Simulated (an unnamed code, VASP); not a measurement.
# Pt2SeS in two plane-wave programs, part 2 of 3

Aim: how closely do two programs agree when they are given the same cell, functional and k mesh? The cell is generated by rule, not measured, and may not be a known phase. The cell is taken from a series of runs on this material, whose earlier steps may have relaxed, scaled, displaced or heated it; both programs get it as it stands.

VASP 6.6.1 and the unnamed code.

So far: Starting point; VASP: zone-centre phonons, LDA.

## (2) VASP: zone-centre phonons, LDA (continued)

Level of this step: LDA; plane waves and PAW (Pt, S, Se); invented cell (VASP).

Parts of OUTCAR (step 2):

```text
ion  position               nearest neighbor table
   1  0.000  0.500  0.011-   3 2.31   3 2.31   4 2.40   4 2.40
   2  0.500  0.000  0.489-   3 2.31   3 2.31   4 2.40   4 2.40
   3  0.000  0.000  0.250-   1 2.31   2 2.31   1 2.31   2 2.31
   4  0.000  0.000  0.750-   1 2.40   2 2.40   1 2.40   2 2.40

  LATTYP: Found a simple tetragonal cell.
 ALAT       =     3.5269980576
 C/A-ratio  =     1.7620053451

 Subroutine GETGRP returns: Found  8 space group operations
 (whereof  4 operations were pure point group operations)

The static configuration has the point symmetry C_2v.
 The point group associated with its full space group is D_2d.

 Found     60 irreducible k-points:

   k-points           NKPTS =     60   k-points in BZ     NKDIM =     60   number of bands    NBANDS=     22

   dimension x,y,z NGX =    28 NGY =   28 NGZ =   48
   dimension x,y,z NGXF=    56 NGYF=   56 NGZF=   96

   ENCUT  =  500.0 eV  36.75 Ry    6.06 a.u.   6.43  6.43 11.33*2*pi/ulx,y,z

   NELECT =      32.0000    total number of electrons

 k-points in reciprocal lattice and weights: Automatic mesh
   0.00000000  0.00000000  0.00000000       0.003
   0.12500000  0.00000000  0.00000000       0.010
   0.25000000  0.00000000  0.00000000       0.010
   0.37500000  0.00000000  0.00000000       0.010
   0.50000000  0.00000000  0.00000000       0.005
   0.12500000  0.12500000  0.00000000       0.010
   0.25000000  0.12500000  0.00000000       0.021
   0.37500000  0.12500000  0.00000000       0.021
   0.50000000  0.12500000  0.00000000       0.010
[...]
0.50000000  0.37500000  0.50000000       0.010
   0.50000000  0.50000000  0.50000000       0.003

 average (electrostatic) potential at core
       1 -67.4669       2 -67.4669       3 -86.6229       4 -58.7992

 POSITION                                       TOTAL-FORCE (eV/Angst)
 -----------------------------------------------------------------------------------
      0.00000      1.76350      0.06796         0.000000      0.000000      0.010653
      1.76350      0.00000      3.03933         0.000000      0.000000     -0.010653
      0.00000      0.00000      1.55365         0.000000      0.000000     -0.000000
      0.00000      0.00000      4.66094         0.000000      0.000000     -0.000000
 -----------------------------------------------------------------------------------
    total drift:                                0.000000      0.000000     -0.000000

 MACROSCOPIC STATIC DIELECTRIC TENSOR (including local field effects in DFT)
 ------------------------------------------------------
          14.694414     0.000000     0.000000
           0.000000    14.694414     0.000000
           0.000000     0.000000    23.614623
 ------------------------------------------------------

 PIEZOELECTRIC TENSOR (including local field effects)  for field in x, y, z        (C/m^2)
          XX          YY          ZZ          XY          YZ          ZX
  --------------------------------------------------------------------------------
  x     0.00000     0.00000     0.00000     0.00000     0.00000     0.04431
  y     0.00000     0.00000     0.00000     0.00000    -0.04432     0.00000
  z     0.03659    -0.03659    -0.00000     0.00000     0.00000     0.00000

 BORN EFFECTIVE CHARGES (including local field effects) (in |e|, cummulative output)
 ---------------------------------------------------------------------------------
 ion    1
    1    -2.22428     0.00000     0.00000
    2     0.00000     0.40782     0.00000
    3     0.00000     0.00000    -0.99486
 ion    2
    1     0.40782     0.00000     0.00000
    2     0.00000    -2.22428     0.00000
    3     0.00000     0.00000    -0.99486
 ion    3
    1     0.68773     0.00000     0.00000
    2     0.00000     0.68773     0.00000
    3     0.00000     0.00000     1.16259
 ion    4
    1     1.12873     0.00000     0.00000
    2     0.00000     1.12873     0.00000
    3     0.00000     0.00000     0.82714

 Eigenvectors and eigenvalues of the dynamical matrix
 ----------------------------------------------------

   1 f  =   13.273558 THz    83.400222 2PiTHz  442.758221 cm-1    54.894998 meV
             X         Y         Z           dx          dy          dz
      0.000000  1.763499  0.067962     0.000000   -0.000000    0.144967
      1.763499  0.000000  3.039333     0.000000   -0.000000    0.144967
      0.000000  0.000000  1.553647    -0.000000    0.000000   -0.965655
      0.000000  0.000000  4.660942    -0.000000    0.000000    0.159623

   2 f  =   11.121759 THz    69.880073 2PiTHz  370.981948 cm-1    45.995879 meV
             X         Y         Z           dx          dy          dz
      0.000000  1.763499  0.067962    -0.113591   -0.198933   -0.000000
      1.763499  0.000000  3.039333    -0.317905   -0.071081   -0.000000
      0.000000  0.000000  1.553647     0.751611    0.470331    0.000000
      0.000000  0.000000  4.660942     0.199303    0.124716   -0.000000

   3 f  =   11.121759 THz    69.880073 2PiTHz  370.981948 cm-1    45.995879 meV
             X         Y         Z           dx          dy          dz
      0.000000  1.763499  0.067962     0.071081   -0.317905   -0.000000
      1.763499  0.000000  3.039333     0.198933   -0.113591   -0.000000
      0.000000  0.000000  1.553647    -0.470331    0.751611    0.000000
      0.000000  0.000000  4.660942    -0.124716    0.199303    0.000000

   4 f  =    8.819918 THz    55.417176 2PiTHz  294.200782 cm-1    36.476232 meV
             X         Y         Z           dx          dy          dz
      0.000000  1.763499  0.067962     0.000000   -0.000000    0.299522
      1.763499  0.000000  3.039333     0.000000   -0.000000    0.299522
      0.000000  0.000000  1.553647    -0.000000    0.000000   -0.059484
      0.000000  0.000000  4.660942    -0.000000    0.000000   -0.903900

   5 f  =    7.023893 THz    44.132421 2PiTHz  234.291847 cm-1    29.048474 meV
             X         Y         Z           dx          dy          dz
      0.000000  1.763499  0.067962     0.049252   -0.206848   -0.000000
      1.763499  0.000000  3.039333     0.259657   -0.039235   -0.000000
      0.000000  0.000000  1.553647     0.295998   -0.235798    0.000000
      0.000000  0.000000  4.660942    -0.674023    0.536940    0.000000

   6 f  =    7.023893 THz    44.132421 2PiTHz  234.291847 cm-1    29.048474 meV
             X         Y         Z           dx          dy          dz
      0.000000  1.763499  0.067962    -0.039235   -0.259657   -0.000000
      1.763499  0.000000  3.039333    -0.206848   -0.049252   -0.000000
      0.000000  0.000000  1.553647    -0.235798   -0.295998   -0.000000
      0.000000  0.000000  4.660942     0.536940    0.674023   -0.000000

   7 f  =    5.024519 THz    31.569984 2PiTHz  167.599911 cm-1    20.779731 meV
             X         Y         Z           dx          dy          dz
      0.000000  1.763499  0.067962    -0.000000    0.000000    0.707107
      1.763499  0.000000  3.039333     0.000000   -0.000000   -0.707107
      0.000000  0.000000  1.553647     0.000000    0.000000    0.000000
      0.000000  0.000000  4.660942     0.000000   -0.000000   -0.000000

   8 f  =    2.961539 THz    18.607897 2PiTHz   98.786299 cm-1    12.247935 meV
             X         Y         Z           dx          dy          dz
      0.000000  1.763499  0.067962    -0.269039    0.561988   -0.000000
      1.763499  0.000000  3.039333     0.210434   -0.718501    0.000000
      0.000000  0.000000  1.553647     0.028719    0.076696   -0.000000
      0.000000  0.000000  4.660942     0.074019    0.197677   -0.000000

   9 f  =    2.961539 THz    18.607897 2PiTHz   98.786299 cm-1    12.247935 meV
             X         Y         Z           dx          dy          dz
      0.000000  1.763499  0.067962    -0.718501   -0.210434    0.000000
      1.763499  0.000000  3.039333     0.561988    0.269039   -0.000000
      0.000000  0.000000  1.553647     0.076696   -0.028719   -0.000000
      0.000000  0.000000  4.660942     0.197677   -0.074019   -0.000000

  10 f/i=    0.000778 THz     0.004886 2PiTHz    0.025938 cm-1     0.003216 meV
             X         Y         Z           dx          dy          dz
      0.000000  1.763499  0.067962     0.000000    0.000000   -0.623916
      1.763499  0.000000  3.039333     0.000000    0.000000   -0.623916
      0.000000  0.000000  1.553647     0.000000    0.000000   -0.252926
      0.000000  0.000000  4.660942     0.000000    0.000000   -0.396845

  11 f/i=    0.000905 THz     0.005685 2PiTHz    0.030183 cm-1     0.003742 meV
             X         Y         Z           dx          dy          dz
      0.000000  1.763499  0.067962     0.300908    0.546436    0.000000
      1.763499  0.000000  3.039333     0.300749    0.546725    0.000000
      0.000000  0.000000  1.553647     0.121931    0.221538    0.000000
      0.000000  0.000000  4.660942     0.191393    0.347745    0.000000

  12 f/i=    0.000905 THz     0.005685 2PiTHz    0.030183 cm-1     0.003742 meV
             X         Y         Z           dx          dy          dz
      0.000000  1.763499  0.067962    -0.546725    0.300749   -0.000000
      1.763499  0.000000  3.039333    -0.546436    0.300908   -0.000000
      0.000000  0.000000  1.553647    -0.221538    0.121931   -0.000000
      0.000000  0.000000  4.660942    -0.347745    0.191393   -0.000000

 MACROSCOPIC STATIC DIELECTRIC TENSOR IONIC CONTRIBUTION
 ------------------------------------------------------
           2.179642     0.000000     0.000000
           0.000000     2.179642     0.000000
           0.000000     0.000000     0.277339
 ------------------------------------------------------

 ELASTIC MODULI CONTR FROM IONIC RELAXATION (kBar)
 Direction    XX          YY          ZZ          XY          YZ          ZX
 --------------------------------------------------------------------------------
 XX        -476.4470    470.8937     -1.7176      0.0000     -0.0000      0.0000
 YY         470.8937   -476.4470     -1.7176      0.0000      0.0000     -0.0000
 ZZ          -1.7176     -1.7176     -1.0625      0.0000     -0.0000     -0.0000
 XY           0.0000      0.0000      0.0000      0.0000      0.0000      0.0000
 YZ          -0.0000      0.0000     -0.0000      0.0000  -1020.1299      0.0000
 ZX           0.0000     -0.0000     -0.0000      0.0000      0.0000   -922.3237
 --------------------------------------------------------------------------------

 PIEZOELECTRIC TENSOR IONIC CONTR  for field in x, y, z        (C/m^2)
          XX          YY          ZZ          XY          YZ          ZX
  --------------------------------------------------------------------------------
  x     0.00000    -0.00000     0.00000     0.00000     0.00000    -0.17384
  y     0.00000    -0.00000     0.00000     0.00000     0.17735     0.00000
  z     0.01670    -0.01670    -0.00000     0.00000    -0.00000    -0.00000
```

## Correction: too coarse a k mesh for the dielectric tensor

The dielectric tensor of VASP's phonon run of Pt2SeS at LDA comes from a 8×8×6 mesh. It converges far more slowly with the k mesh than the energy does, because the transitions with the least energy weigh most and often lie in a small part of the zone. VASP doesn't warn of that, so only denser meshes can show it.

The rerun has a denser mesh (without the modes, to save time). Changes to INCAR:

```diff
-IBRION = 8
-KPAR = 2
+KPAR = 1
```

KPOINTS:

```
Automatic mesh
0
Gamma
16 16 12
0 0 0
```

VASP rounds the bands to 32 for these ranks. The runs side by side:

| run | k mesh | ε∞ xx | ε∞ zz | Born charge zz of the first Pt (e) | Born charge zz of the first S (e) |
| --- | --- | --- | --- | --- | --- |
| first run | 8×8×6 | 14.694 | 23.615 | -0.995 | 1.163 |
| the same again | 8×8×6 | 14.694 | 23.615 | -0.995 | 1.163 |
| test | 12×12×9 | 14.124 | 22.075 | -1.057 | 1.224 |
| rerun | 16×16×12 | 14.001 | 22.259 | -1.050 | 1.216 |

The last two rows agree within 0.184 in ε∞ and 0.009 e, so these results are converged in this setting to about that. The first run was on 2 MPI ranks of Intel Xeon Platinum 8375C at 2.90GHz (Ice Lake), shared host. The new runs used another build of VASP 6.6.1, on 16 MPI ranks of AMD EPYC (Zen 3) in a virtual machine, shared host.

ε∞ xx goes from 14.694 to 14.001 (-4.7 %), ε∞ zz goes from 23.615 to 22.259 (-5.7 %) and the Born charge zz of the first Pt goes from -0.995 to -1.050 e (+5.6 %). These values supersede the first ones. Other numbers and conclusions that rest on the first run may be off too.

[end of part 2 of 3]

[Lines on the potential files, build, host, timing and source positions are cut from VASP's logs without a mark.]

[Logs are printed without paths, hosts, clocks, repeated set-up lines and the standing remarks that a program may print on its own settings, such as how far it seeks lower states.]

[Hosts, paths, dates, database ids (printed as entryN), source tags and the programs' standing remarks are cut or masked in the printed files.]
